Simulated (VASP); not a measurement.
# SrTe (Pm-3m) in VASP: a series of runs, part 2 of 2

VASP 6.6.1. Earlier steps stand in the parts before.

## 3. G0W0 quasiparticle levels, PBE

Input file POSCAR:

```
SrTe
1.0
    4.0789689554      0.0000000000      0.0000000000
    0.0000000000      4.0789689554      0.0000000000
    0.0000000000      0.0000000000      4.0789689554
Sr Te
1 1
Direct
    0.0000000000      0.0000000000      0.0000000000
    0.5000000000      0.5000000000      0.5000000000
```

Input file INCAR.step1:

```
PREC     = Accurate       # precision mode
ENCUT    = 500            # plane-wave cutoff, eV
EDIFF    = 1E-8           # SCF threshold, eV
ISMEAR   = 0              # smearing method
SIGMA    = 0.01           # smearing width, eV
LREAL    = False          # projectors in reciprocal space
LASPH    = True           # aspherical terms in the spheres
NELM     = 100            # most SCF steps
ALGO     = Normal         # electronic algorithm
LWAVE    = True           # write WAVECAR
LCHARG   = False          # write CHGCAR
GGA      = PE             # functional
```

Input file INCAR.step2:

```
PREC     = Accurate       # precision mode
ENCUT    = 500            # plane-wave cutoff, eV
EDIFF    = 1E-8           # SCF threshold, eV
ISMEAR   = 0              # smearing method
SIGMA    = 0.01           # smearing width, eV
LREAL    = False          # projectors in reciprocal space
LASPH    = True           # aspherical terms in the spheres
NELM     = 1              # most SCF steps
ALGO     = Exact          # electronic algorithm
LWAVE    = True           # write WAVECAR
LCHARG   = False          # write CHGCAR
GGA      = PE             # functional
NBANDS   = 263            # bands
LOPTICS  = True           # frequency-dependent dielectric function
ISTART   = 1
```

Input file INCAR.step3:

```
PREC     = Accurate       # precision mode
ENCUT    = 500            # plane-wave cutoff, eV
EDIFF    = 1E-8           # SCF threshold, eV
ISMEAR   = 0              # smearing method
SIGMA    = 0.01           # smearing width, eV
LREAL    = False          # projectors in reciprocal space
LASPH    = True           # aspherical terms in the spheres
ALGO     = EVGW0          # electronic algorithm
LWAVE    = False          # write WAVECAR
LCHARG   = False          # write CHGCAR
GGA      = PE             # functional
NELMGW   = 1            
NBANDS   = 263            # bands
ENCUTGW  = 140.0          # cutoff of the response function
NOMEGA   = 48             # frequency points
PRECFOCK = Fast         
ISTART   = 1            
NBANDSGW = 16
```

Input file KPOINTS:

```
Automatic mesh
0
Gamma
  4 4 4
```

Potentials or basis: VASP PAW PBE potentials, release 64 (Sr_sv_GW, Te_GW).

Command:

```sh
> cat potpaw_PBE.64/Sr_sv_GW/POTCAR potpaw_PBE.64/Te_GW/POTCAR > POTCAR
> cp INCAR.step1 INCAR
> mpirun -np 1 vasp_std > vasp.out
> cp INCAR.step2 INCAR
> mpirun -np 1 vasp_std > vasp.out
> cp INCAR.step3 INCAR
> mpirun -np 1 vasp_std > vasp.out
```

OUTCAR:

```text
PREC = Accurate
   ENCUT = 500
   EDIFF = 1E-8
   ISMEAR = 0
   LREAL = False
   LASPH = True
   GGA = PE
   NELMGW = 1
   ENCUTGW = 140.0
   PRECFOCK = Fast
   ISTART = 1

 ion  position               nearest neighbor table
   1  0.000  0.000  0.000-   2 3.53   2 3.53   2 3.53   2 3.53   2 3.53   2 3.53   2 3.53   2 3.53

   2  0.500  0.500  0.500-   1 3.53   1 3.53   1 3.53   1 3.53   1 3.53   1 3.53   1 3.53   1 3.53

  LATTYP: Found a simple cubic cell.
 ALAT       =     4.0789689554

  Lattice vectors:

[... 158 lines left out ...]
   NELMGW              =     1    number of iterations in solving QP/BSE equation
   NELMHF              =     1    number of iterations in the inner HF iteration
   NKREDLFX            =     1    NKREDLFY  =   1   NKREDLFZ  =   1
 non-spin polarized calculation
 Gauss-broadening in eV      SIGMA  =   0.01
  energy-cutoff  :      500.00
  volume of cell :       67.87
 maximum number of plane-waves:      1750
 NGX is ok and might be reduce to    30
  NGX = 16; NGY = 16; NGZ = 16
   NGX = 15   NGY = 15   NGZ = 15
 maximum number of plane-waves:       280

 QP shifts <psi_nk| G(iteration)W_0 |psi_nk>: iteration 1
 for sc-GW calculations column KS-energies equals QP-energies in previous step
 and V_xc(KS)=  KS-energies - (<T + V_ion + V_H > + <T+V_H+V_ion>^1  + <V_x>^1)

 k-point   1 :       0.0000    0.0000    0.0000
  band No.  KS-energies  QP-energies   sigma(KS)   V_xc(KS)     V^pw_x(r,r')   Z            occupation Imag(sigma)

      1     -30.6502     -31.5685     -19.0518     -17.4619     -28.9396       0.5775       2.0000       1.1524
      2     -12.5736     -14.2031     -18.9128     -16.6143     -23.0554       0.7089       2.0000       0.4039
      3     -12.5736     -14.2031     -18.9128     -16.6143     -23.0554       0.7089       2.0000       0.4039
      4     -12.5736     -14.2031     -18.9128     -16.6143     -23.0554       0.7089       2.0000       0.4039
      5      -5.6939      -6.5096     -11.9953     -10.8198     -17.1374       0.6939       2.0000       1.2629
      6       4.6452       3.8421     -11.5323     -10.4750     -12.6422       0.7596       2.0000       0.1588
[... 175 lines left out ...]
      2     -12.6972     -14.3044     -18.7311     -16.4484     -22.9004       0.7041       2.0000       0.4057
      3     -12.6972     -14.3044     -18.7311     -16.4484     -22.9004       0.7041       2.0000       0.4057
      4     -12.6972     -14.3044     -18.7311     -16.4484     -22.9004       0.7041       2.0000       0.4057
      5      -4.3193      -5.0104     -12.5481     -11.5536     -17.1513       0.6949       2.0000       0.9995
      6       2.0818       1.2213     -10.7391      -9.5706     -12.5846       0.7364       2.0000       0.2647
[... 8 lines left out ...]
     15      11.8083      12.6340     -11.3118     -12.4341      -6.1124       0.7357       0.0000      -0.3932
     16      11.8083      12.6340     -11.3118     -12.4341      -6.1124       0.7357       0.0000      -0.3932
```

OUTCAR.step1:

```text
PREC = Accurate
   ENCUT = 500
   EDIFF = 1E-8
   ISMEAR = 0
   LREAL = False
[... 356 lines left out ...]
      0.00000      0.00000      0.00000         0.000000      0.000000      0.000000
      2.03948      2.03948      2.03948         0.000000      0.000000      0.000000
 -----------------------------------------------------------------------------------
    total drift:                                0.000000     -0.000000     -0.000000

  FREE ENERGIE OF THE ION-ELECTRON SYSTEM (eV)
  ---------------------------------------------------
  free  energy   TOTEN  =       -12.4502932656 eV

  energy  without entropy=      -12.4502932656  energy(sigma->0) =      -12.45029327
```

Run time: 4.4 min. Hardware: 1 thread of Intel Xeon 6975P-C (Granite Rapids), shared host; peak memory 0.96 GiB.

What came out:

- Quasiparticle gap: 1.36 eV
- Least direct quasiparticle gap: 1.36 eV
- Band gap of the starting levels on the mesh: 0.44 eV
- Least direct gap of the starting levels on the mesh: 0.44 eV

Caveat: the k points lie up to 0.39 Å⁻¹ apart; screening cutoff and mesh are small and nothing is extrapolated, so the quasiparticle values aren't converged; spin-orbit coupling is left out, which moves the levels of the heavy elements.

A second look at the settings:

The output of one of the VASP runs behind these results (SrTe, GW on PBE, 4×4×4 mesh) holds a warning:

```
Automatic setting of frequency mesh for GW failed. Frequency mesh
properly not suitable for determining QP energies. Consider
increasing number of kpoints.
```

The frequency grid, with NOMEGA = 48 and OMEGAMAX left to VASP, is too coarse for a Kohn–Sham gap of 0.44 eV. The warning speaks of k-points, but it appears when OMEGAMAX/NOMEGA is more than about half the Kohn–Sham gap, and a denser frequency grid ends it on the same k mesh.

The run was repeated with these lines in the INCAR, and nothing else changed:

```
NOMEGA = 160
OMEGAMAX = 30
```

The warning no longer appears. A third run, with NOMEGA = 256, tests whether that is enough.

|  | first run | second run | third run |
| --- | --- | --- | --- |
| quasiparticle gap (eV) | 1.36 | 1.28 | 1.27 |

The coarse grid made the gap 0.08 eV wider than the second run's. Refining further moves it by only 0.01 eV, so about 1.27 eV is the value to keep from these settings. The k mesh, the bands and the response cutoff are unchanged, so this says nothing about their convergence.

All runs used VASP 6.6.1, the later ones in a build with local bug fixes that don't change this comparison. The second took 5.5 min on one core of an Intel Xeon 6975P-C, on a shared host.
